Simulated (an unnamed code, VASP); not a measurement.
**Te2W: VASP beside the unnamed code**

Aim: how closely do two programs agree when they are given the same cell, functional and k mesh? The cell is taken from a series of runs on this material, whose earlier steps may have relaxed, scaled, displaced or heated it; both programs get it as it stands.

Program: the unnamed code. Level of theory: plane waves, with VASP 6.6.1 beside it; LDA. Results are calculated unless marked as measured.

**1. Starting point**

The cell holds 3 atoms: 1 W and 2 Te. Cell: a = 3.585 Å, b = 3.585 Å, c = 30.424 Å, α = 90.0°, β = 90.0°, γ = 120.0°. Vacuum lies along c.

**2. VASP: zone-centre phonons, LDA**

Second derivatives magnify differences that forces hide, and they need a tight electronic threshold.

Lines of VASP's logs that name or quote its potential files are left out.

INCAR reads:

```
SYSTEM = Te2W
PREC = Accurate
ENCUT = 600
EDIFF = 1E-08
NELM = 120
ISMEAR = 1
SIGMA = 0.2
LREAL = .FALSE.
ALGO = Normal
GGA = CA
NBANDS = 15
LASPH = .TRUE.
LORBIT = 11
LWAVE = .FALSE.
LCHARG = .FALSE.
ISIF = 2
LDIPOL = .TRUE.
IDIPOL = 3
DIPOL = 0.5 0.5 0.329
LVHAR = .TRUE.
IBRION = 8
GGA_COMPAT = .FALSE.
NELMDL = -8
KPAR = 2
```

POSCAR reads:

```
Te2W
1.0
    3.5851051492      0.0000000000      0.0000000000
   -1.7925525746      3.1047921344      0.0000000000
    0.0000000000      0.0000000000     30.4240000000
W Te
1 2
Direct
    0.0000000000      0.0000000000      0.3286878780
    0.3333333333      0.6666666667      0.3867477134
    0.6666666667      0.3333333333      0.2706280426
```

KPOINTS reads:

```
Automatic mesh
0
Gamma
15 15 1
0 0 0
```

PAW data sets: W and Te (LDA family, release 64).

Command:

```bash
> mpirun -np 2 vasp_std
```

Numbers of over 12 decimals in the logs are rounded to 6 here.

What it wrote:

```text
[banner, memory and clock lines left out]
running    2 mpi-ranks, on    1 nodes
 distrk:  each k-point on    1 cores,    2 groups
 distr:  one band on    1 cores,    1 groups

 POSCAR found type information on POSCAR W Te
 POSCAR found :  2 types and       3 ions
 LDA part: xc-table for (Slater(with rela. corr.)+CA(PZ))
 , standard interpolation
 POSCAR, INCAR and KPOINTS ok, starting setup
 FFT: planning ... GRIDC
 FFT: planning ... GRID_SOFT
 FFT: planning ... GRID
 WAVECAR not read
 entering main loop
       N       E                     dE             d eps       ncg     rms          rms(c)
DAV:   1     0.122756551291E+03    0.12276E+03   -0.55927E+03   810   0.912E+02
DAV:   2    -0.725398054412E+01   -0.13001E+03   -0.12289E+03  1416   0.142E+02
DAV:   3    -0.215964137823E+02   -0.14342E+02   -0.14142E+02  1125   0.573E+01
DAV:   4    -0.220117504326E+02   -0.41534E+00   -0.41332E+00  1073   0.131E+01
DAV:   5    -0.220257446182E+02   -0.13994E-01   -0.13988E-01  1306   0.228E+00
DAV:   6    -0.220259398817E+02   -0.19526E-03   -0.19525E-03  1150   0.224E-01
DAV:   7    -0.220259441757E+02   -0.42940E-05   -0.42939E-05  1310   0.327E-02
DAV:   8    -0.220259442503E+02   -0.74575E-07   -0.74150E-07  1159   0.355E-03    0.185E+01
DAV:   9    -0.214917703082E+02    0.53417E+00   -0.16882E+00  1090   0.766E+00    0.865E+00
DAV:  10    -0.214413970194E+02    0.50373E-01   -0.16142E+00  1020   0.773E+00    0.421E+00
DAV:  11    -0.212648051566E+02    0.17659E+00   -0.32366E-01   985   0.402E+00    0.883E-01
DAV:  12    -0.212643002860E+02    0.50487E-03   -0.68492E-02  1062   0.151E+00    0.350E-01
DAV:  13    -0.212627483044E+02    0.15520E-02   -0.52982E-03  1055   0.514E-01    0.238E-01
DAV:  14    -0.212630076952E+02   -0.25939E-03   -0.47051E-04  1048   0.154E-01    0.221E-01
[...]
DAV:  25    -0.212638610889E+02   -0.15205E-05   -0.20660E-08   885   0.622E-04    0.908E-04
DAV:  26    -0.212638615421E+02   -0.45324E-06   -0.79411E-09   896   0.457E-04    0.506E-04
DAV:  27    -0.212638622030E+02   -0.66088E-06   -0.11741E-08   796   0.581E-04    0.168E-04
DAV:  28    -0.212638625281E+02   -0.32516E-06   -0.17671E-09   806   0.305E-04    0.230E-04
DAV:  29    -0.212638625681E+02   -0.39950E-07    0.15637E-09   825   0.960E-05    0.204E-04
DAV:  30    -0.212638626360E+02   -0.67897E-07    0.11916E-09   643   0.116E-04    0.119E-04
DAV:  31    -0.212638626494E+02   -0.13449E-07    0.16863E-09   797   0.833E-05    0.370E-05
DAV:  32    -0.212638626573E+02   -0.79027E-08    0.18708E-09   678   0.341E-05
   1 F= -.21263863E+02 E0= -.21265216E+02  d E =0.405873E-02
 Linear response reoptimize wavefunctions to high precision
DAV:   1    -0.212638626628E+02   -0.54730E-08    0.18866E-09   720   0.201E-05
DAV:   2    -0.212638626629E+02   -0.38199E-10    0.19322E-09   713   0.809E-06
DAV:   3    -0.212638626629E+02   -0.90949E-11    0.19408E-09   664   0.321E-06
 Linear response DOF=           4
 Linear response progress:
  Degree of freedom:   1/  4
       N       E                     dE             d eps       ncg     rms          rms(c)
RMM:   1    -0.119004348537E+00   -0.11900E+00   -0.96830E-02  3164   0.172E+00
RMM:   2    -0.117209735550E+00    0.17946E-02   -0.26288E-03  2946   0.262E-01    0.106E-01
RMM:   3    -0.117007345013E+00    0.20239E-03   -0.15955E-04  3116   0.680E-02    0.592E-02
RMM:   4    -0.117033778169E+00   -0.26433E-04   -0.15995E-04  3064   0.719E-02    0.791E-03
RMM:   5    -0.117051213576E+00   -0.17435E-04   -0.30816E-06  3359   0.114E-02    0.293E-03
RMM:   6    -0.117055658761E+00   -0.44452E-05   -0.18302E-07  3378   0.273E-03    0.119E-03
RMM:   7    -0.117056210353E+00   -0.55159E-06    0.46439E-09  3383   0.109E-03    0.369E-04
RMM:   8    -0.117055894052E+00    0.31630E-06    0.15594E-07  3538   0.346E-04    0.150E-04
RMM:   9    -0.117055693829E+00    0.20022E-06    0.13932E-08  3509   0.125E-04    0.525E-05
RMM:  10    -0.117055621590E+00    0.72238E-07    0.58490E-09  3569   0.456E-05    0.121E-05
RMM:  11    -0.117055629841E+00   -0.82506E-08   -0.22291E-09  3576   0.125E-05    0.427E-06
 first order change of Fermi-energy   0.82169E-03
 force on displaced ion       1 direction 1 :  -7.605   0.000   0.000
 Linear response progress:
  Degree of freedom:   2/  4
       N       E                     dE             d eps       ncg     rms          rms(c)
RMM:   1    -0.170558059020E+00   -0.17056E+00   -0.15217E-01  1748   0.208E+00
RMM:   2    -0.150451108927E+00    0.20107E-01   -0.81815E-03  1366   0.503E-01    0.294E-01
RMM:   3    -0.146841672745E+00    0.36094E-02   -0.12678E-02  1386   0.366E-01    0.115E-01
RMM:   4    -0.146132556845E+00    0.70912E-03   -0.99016E-04  1296   0.128E-01    0.613E-02
RMM:   5    -0.146266767171E+00   -0.13421E-03   -0.18685E-04  1342   0.636E-02    0.348E-02
RMM:   6    -0.146439830741E+00   -0.17306E-03   -0.34501E-05  1399   0.284E-02    0.784E-03
RMM:   7    -0.146456308810E+00   -0.16478E-04   -0.31675E-06  1373   0.746E-03    0.300E-03
RMM:   8    -0.146469438215E+00   -0.13129E-04   -0.61069E-07  1404   0.312E-03    0.202E-03
RMM:   9    -0.146501222069E+00   -0.31784E-04   -0.21580E-06  1379   0.461E-03    0.113E-03
RMM:  10    -0.146516099579E+00   -0.14878E-04   -0.85619E-07  1417   0.263E-03    0.825E-04
RMM:  11    -0.146527819742E+00   -0.11720E-04   -0.38186E-07  1431   0.190E-03    0.304E-04
RMM:  12    -0.146531673668E+00   -0.38539E-05   -0.34150E-07  1524   0.137E-03    0.226E-04
RMM:  13    -0.146532159113E+00   -0.48544E-06   -0.80886E-08  1489   0.829E-04    0.100E-04
RMM:  14    -0.146530386334E+00    0.17728E-05    0.11538E-07  1496   0.734E-04    0.622E-05
RMM:  15    -0.146529195768E+00    0.11906E-05   -0.15816E-09  1517   0.298E-04    0.482E-05
RMM:  16    -0.146528540010E+00    0.65576E-06   -0.14445E-07  1498   0.160E-04    0.152E-05
RMM:  17    -0.146528054203E+00    0.48581E-06   -0.11282E-08  1485   0.794E-05    0.727E-06
RMM:  18    -0.146527993467E+00    0.60735E-07   -0.67480E-09  1461   0.262E-05    0.288E-06
RMM:  19    -0.146527990516E+00    0.29518E-08    0.39397E-09  1379   0.135E-05    0.334E-06
 first order change of Fermi-energy   0.49746E-01
 force on displaced ion       1 direction 3 :  -0.000  -0.000 -15.674
 Linear response progress:
  Degree of freedom:   3/  4
       N       E                     dE             d eps       ncg     rms          rms(c)
RMM:   1    -0.398197277476E-01   -0.39820E-01    0.24979E-02  8051   0.106E+00
RMM:   2    -0.395367840670E-01    0.28294E-03   -0.16030E-03  5604   0.264E-01    0.743E-02
RMM:   3    -0.395404039307E-01   -0.36199E-05   -0.10841E-04  5657   0.617E-02    0.433E-02
RMM:   4    -0.395469281607E-01   -0.65242E-05   -0.21907E-05  5790   0.250E-02    0.139E-02
RMM:   5    -0.395467411612E-01    0.18700E-06   -0.17709E-06  6120   0.713E-03    0.273E-03
RMM:   6    -0.395359222528E-01    0.10819E-04   -0.39737E-07  5846   0.359E-03    0.638E-04
RMM:   7    -0.395354508917E-01    0.47136E-06   -0.23313E-08  6223   0.641E-04    0.483E-04
RMM:   8    -0.395352324139E-01    0.21848E-06    0.52660E-08  6202   0.218E-04    0.187E-04
RMM:   9    -0.395351700862E-01    0.62328E-07    0.24796E-08  6054   0.953E-05    0.548E-05
RMM:  10    -0.395351283896E-01    0.41697E-07    0.66294E-09  6398   0.283E-05    0.186E-05
RMM:  11    -0.395351170914E-01    0.11298E-07   -0.76655E-09  6233   0.806E-06    0.977E-06
RMM:  12    -0.395351091988E-01    0.78926E-08   -0.45440E-09  5729   0.367E-06    0.162E-06
 first order change of Fermi-energy   0.17886E-03
 force on displaced ion       2 direction 1 :  -5.272   0.000  -0.001
 Linear response progress:
  Degree of freedom:   4/  4
       N       E                     dE             d eps       ncg     rms          rms(c)
RMM:   1    -0.118473816410E+00   -0.11847E+00   -0.63815E-02  2334   0.158E+00
RMM:   2    -0.846675136360E-01    0.33806E-01   -0.88137E-03  1382   0.601E-01    0.279E-01
RMM:   3    -0.798346572518E-01    0.48329E-02   -0.19015E-02  1503   0.454E-01    0.204E-01
RMM:   4    -0.787307139752E-01    0.11039E-02   -0.11763E-03  1320   0.148E-01    0.108E-01
RMM:   5    -0.787536357046E-01   -0.22922E-04   -0.21348E-04  1365   0.671E-02    0.559E-02
RMM:   6    -0.788177211886E-01   -0.64085E-04   -0.58528E-05  1400   0.332E-02    0.197E-02
RMM:   7    -0.788787520704E-01   -0.61031E-04   -0.65059E-06  1397   0.120E-02    0.111E-02
RMM:   8    -0.789500459924E-01   -0.71294E-04   -0.33948E-06  1417   0.759E-03    0.294E-03
RMM:   9    -0.789643710811E-01   -0.14325E-04   -0.46818E-07  1419   0.291E-03    0.177E-03
RMM:  10    -0.790329582080E-01   -0.68587E-04   -0.28115E-06  1411   0.521E-03    0.113E-03
RMM:  11    -0.790416085809E-01   -0.86504E-05    0.28649E-08  1424   0.134E-03    0.737E-04
RMM:  12    -0.790555497900E-01   -0.13941E-04   -0.95862E-08  1439   0.159E-03    0.397E-04
RMM:  13    -0.790574425228E-01   -0.18927E-05    0.55475E-07  1514   0.745E-04    0.223E-04
RMM:  14    -0.790595477055E-01   -0.21052E-05   -0.41192E-07  1526   0.125E-03    0.104E-04
[...]
RMM:  19    -0.790553677027E-01    0.15487E-06   -0.18175E-08  1481   0.382E-05    0.209E-05
RMM:  20    -0.790553272041E-01    0.40499E-07   -0.77060E-09  1434   0.205E-05    0.828E-06
RMM:  21    -0.790553621733E-01   -0.34969E-07    0.10368E-08  1396   0.878E-06    0.464E-06
RMM:  22    -0.790554015759E-01   -0.39403E-07   -0.14957E-09  1251   0.473E-06    0.113E-06
RMM:  23    -0.790554815915E-01   -0.80016E-07    0.24612E-09  1208   0.334E-06    0.174E-06
RMM:  24    -0.790555562272E-01   -0.74636E-07    0.75078E-10  1096   0.199E-06    0.478E-07
RMM:  25    -0.790555903579E-01   -0.34131E-07    0.10879E-09  1073   0.186E-06    0.316E-07
RMM:  26    -0.790555994302E-01   -0.90723E-08    0.11915E-09   820   0.108E-06    0.121E-07
 first order change of Fermi-energy  -0.12353E+00
 force on displaced ion       2 direction 3 :  -0.000   0.000 -12.201
 Linear response finished
```

Hardware: 2 MPI ranks of Intel Xeon Platinum 8488C (Sapphire Rapids), shared host.

Parts of OUTCAR (step 2):

```text
ion  position               nearest neighbor table
   1  0.000  0.000  0.329-   3 2.72   2 2.72   3 2.72   2 2.72   3 2.72   2 2.72
   2  0.333  0.667  0.387-   1 2.72   1 2.72   1 2.72
   3  0.667  0.333  0.271-   1 2.72   1 2.72   1 2.72

  LATTYP: Found a hexagonal cell.
 ALAT       =     3.5851051492
 C/A-ratio  =     8.4862225050

 Subroutine GETGRP returns: Found 12 space group operations
 (whereof  6 operations were pure point group operations)

The static configuration has the point symmetry C_3v.
 The point group associated with its full space group is D_3d.

 Found     27 irreducible k-points:

   k-points           NKPTS =     27   k-points in BZ     NKDIM =     27   number of bands    NBANDS=     15

   dimension x,y,z NGX =    30 NGY =   30 NGZ =  250
   dimension x,y,z NGXF=    60 NGYF=   60 NGZF=  500

   ENCUT  =  600.0 eV  44.10 Ry    6.64 a.u.   7.16  7.16 60.76*2*pi/ulx,y,z

   NELECT =      18.0000    total number of electrons

 k-points in reciprocal lattice and weights: Automatic mesh
   0.00000000  0.00000000  0.00000000       0.004
   0.06666667  0.00000000  0.00000000       0.027
   0.13333333  0.00000000  0.00000000       0.027
   0.20000000  0.00000000  0.00000000       0.027
   0.26666667  0.00000000  0.00000000       0.027
   0.33333333  0.00000000  0.00000000       0.027
   0.40000000  0.00000000  0.00000000       0.027
   0.46666667  0.00000000  0.00000000       0.027
   0.06666667  0.06666667  0.00000000       0.027
[...]
0.33333333  0.26666667  0.00000000       0.053
   0.33333333  0.33333333  0.00000000       0.009

 dipolmoment           0.000000      0.000000      0.000000 electrons x Angstroem

 average (electrostatic) potential at core
       1 -48.2645       2 -97.3013       3 -97.3013

  Total       -2.3843380     -2.3843380     -0.0362147     -0.0000000     -0.0000000      0.0000000
  in kB      -11.2804820    -11.2804820     -0.1713342     -0.0000000     -0.0000000      0.0000000
  external PRESSURE =      -7.5774327 kB  Pullay stress =       0.0000000 kB

  energy-cutoff  :      600.00
  volume of cell :      338.65
      direct lattice vectors                 reciprocal lattice vectors
     3.585105149  0.000000000  0.000000000     0.278931847  0.161041377  0.000000000
    -1.792552575  3.104792134  0.000000000     0.000000000  0.322082754  0.000000000
     0.000000000  0.000000000 30.424000000     0.000000000  0.000000000  0.032868788

 POSITION                                       TOTAL-FORCE (eV/Angst)
 -----------------------------------------------------------------------------------
      0.00000      0.00000     10.00000        -0.000000      0.000000     -0.000000
     -0.00000      2.06986     11.76641         0.000000     -0.000000     -0.008667
      1.79255      1.03493      8.23359        -0.000000      0.000000      0.008667
 -----------------------------------------------------------------------------------
    total drift:                               -0.000000     -0.000000      0.000001

 Eigenvectors and eigenvalues of the dynamical matrix
 ----------------------------------------------------

   1 f  =    6.708425 THz    42.150277 2PiTHz  223.768970 cm-1    27.743804 meV
             X         Y         Z           dx          dy          dz
      0.000000  0.000000 10.000000     0.000000    0.000000   -0.685346
     -0.000000  2.069861 11.766412     0.000000    0.000000    0.514927
      1.792553  1.034931  8.233588    -0.000000   -0.000000    0.514927

   2 f  =    4.810323 THz    30.224153 2PiTHz  160.455114 cm-1    19.893890 meV
             X         Y         Z           dx          dy          dz
      0.000000  0.000000 10.000000     0.000000   -0.000000   -0.000000
     -0.000000  2.069861 11.766412    -0.000000   -0.000000    0.707107
      1.792553  1.034931  8.233588    -0.000000    0.000000   -0.707107

   3 f  =    4.171044 THz    26.207445 2PiTHz  139.131066 cm-1    17.250046 meV
             X         Y         Z           dx          dy          dz
      0.000000  0.000000 10.000000    -0.762301   -0.000006   -0.000000
     -0.000000  2.069861 11.766412     0.457655    0.000004    0.000000
      1.792553  1.034931  8.233588     0.457655    0.000004   -0.000000

   4 f  =    4.171044 THz    26.207445 2PiTHz  139.131066 cm-1    17.250046 meV
             X         Y         Z           dx          dy          dz
      0.000000  0.000000 10.000000     0.000006   -0.762301    0.000000
     -0.000000  2.069861 11.766412    -0.000004    0.457655    0.000000
      1.792553  1.034931  8.233588    -0.000004    0.457655    0.000000

   5 f  =    3.592742 THz    22.573863 2PiTHz  119.840969 cm-1    14.858380 meV
             X         Y         Z           dx          dy          dz
      0.000000  0.000000 10.000000    -0.000000   -0.000000   -0.000000
     -0.000000  2.069861 11.766412    -0.707107    0.000006    0.000000
      1.792553  1.034931  8.233588     0.707107   -0.000006   -0.000000

   6 f  =    3.592742 THz    22.573863 2PiTHz  119.840969 cm-1    14.858380 meV
             X         Y         Z           dx          dy          dz
      0.000000  0.000000 10.000000    -0.000000   -0.000000    0.000000
     -0.000000  2.069861 11.766412    -0.000006   -0.707107    0.000000
      1.792553  1.034931  8.233588     0.000006    0.707107    0.000000

   7 f/i=    0.000641 THz     0.004027 2PiTHz    0.021380 cm-1     0.002651 meV
             X         Y         Z           dx          dy          dz
      0.000000  0.000000 10.000000    -0.334413    0.554134    0.000000
     -0.000000  2.069861 11.766412    -0.278510    0.461502    0.000000
      1.792553  1.034931  8.233588    -0.278510    0.461502    0.000000

   8 f/i=    0.000641 THz     0.004027 2PiTHz    0.021380 cm-1     0.002651 meV
             X         Y         Z           dx          dy          dz
      0.000000  0.000000 10.000000    -0.554134   -0.334413    0.000000
     -0.000000  2.069861 11.766412    -0.461502   -0.278510    0.000000
      1.792553  1.034931  8.233588    -0.461502   -0.278510    0.000000

   9 f/i=    0.754066 THz     4.737937 2PiTHz   25.152937 cm-1     3.118565 meV
             X         Y         Z           dx          dy          dz
      0.000000  0.000000 10.000000    -0.000000    0.000000   -0.728217
     -0.000000  2.069861 11.766412    -0.000000    0.000000   -0.484613
      1.792553  1.034931  8.233588    -0.000000    0.000000   -0.484613

 ELASTIC MODULI CONTR FROM IONIC RELAXATION (kBar)
 Direction    XX          YY          ZZ          XY          YZ          ZX
 --------------------------------------------------------------------------------
 XX        -153.9087   -100.5205   -212.1281      0.0000     73.4724     -0.0000
 YY        -100.5205   -153.9087   -212.1281      0.0000    -73.4724     -0.0000
 ZZ        -212.1281   -212.1281   -353.7198      0.0000      0.0000     -0.0000
 XY           0.0000      0.0000      0.0000    -26.6941      0.0000     65.9076
 YZ          73.4724    -73.4724      0.0000      0.0000   -202.2241     -0.0000
 ZX          -0.0000     -0.0000     -0.0000     65.9076     -0.0000   -162.7254
 --------------------------------------------------------------------------------

 vacuum level on the upper side and lower side of the slab         2.678         2.678
```

This run has no spin polarisation, so a moment on W, if there is one, isn't seen. Energies printed during the response cycles are not total energies of the cell. The data set W keeps the semicore shell frozen, which is cheaper and a little less accurate.

**A fault in the set-up: the dipole correction in a response run**

The input of VASP's phonon run in step 2 combines linear response (IBRION = 8) with the dipole correction (LDIPOL). VASP doesn't warn of that, but in this version the combination can spoil the modes that move atoms along the normal. The modes show it: a free slab can be moved in any direction at no cost, so three of them must be zero, yet only two lie within 10 cm⁻¹ of zero.

The rerun leaves the dipole correction out. Changes to INCAR:

```diff
-LDIPOL = .TRUE.
-IDIPOL = 3
-DIPOL = 0.5 0.5 0.329
-LVHAR = .TRUE.
-KPAR = 2
+KPAR = 4
```

KPAR shares the k points among the ranks. The runs side by side:

| run | LDIPOL |
| --- | --- |
| first run | on |
| rerun | off |
| finite displacements | on |

The modes in cm⁻¹, with imaginary ones negative and each column sorted, so that a row need not be the same vibration throughout:

| no. | first run | rerun | finite displacements |
| --- | --- | --- | --- |
| 1 | -25.2 | -0.1 | 0.0 |
| 2 | 0.0 | 0.0 | 0.0 |
| 3 | 0.0 | 0.0 | 0.0 |
| 4 | 119.8 | 119.8 | 119.8 |
| 5 | 119.8 | 119.8 | 119.8 |
| 6 | 139.1 | 139.1 | 139.2 |
| 7 | 139.1 | 139.1 | 139.2 |
| 8 | 160.5 | 160.4 | 160.3 |
| 9 | 223.8 | 217.9 | 217.9 |

Finite displacements (IBRION = 6) are an independent check, and do work with the dipole correction. Row by row, the rerun and that check differ by at most 0.1 cm⁻¹. The first run was on 2 MPI ranks of Intel Xeon Platinum 8488C (Sapphire Rapids), shared host. The new runs used another build of VASP 6.6.1, on 4 MPI ranks of AMD EPYC (Zen 4) in a virtual machine, shared host.

Row by row, the first run and the rerun differ most at no. 1 (-25.2 against -0.1 cm⁻¹) and no. 9 (223.8 against 217.9 cm⁻¹). The new values replace the first ones. The other numbers above are still those of the first settings.

(Continued in part 2 of 2.)

[Lines on the potential files, build, host, timing and source positions are cut from VASP's logs without a mark.]

[Logs are printed without paths, hosts, clocks, repeated set-up lines and the standing remarks that a program may print on its own settings, such as how far it seeks lower states.]

[Hosts, paths, dates, database ids (printed as entryN), source tags and the programs' standing remarks are cut or masked in the printed files.]

[VASP runs that did not converge can be left out without a line of their own.]
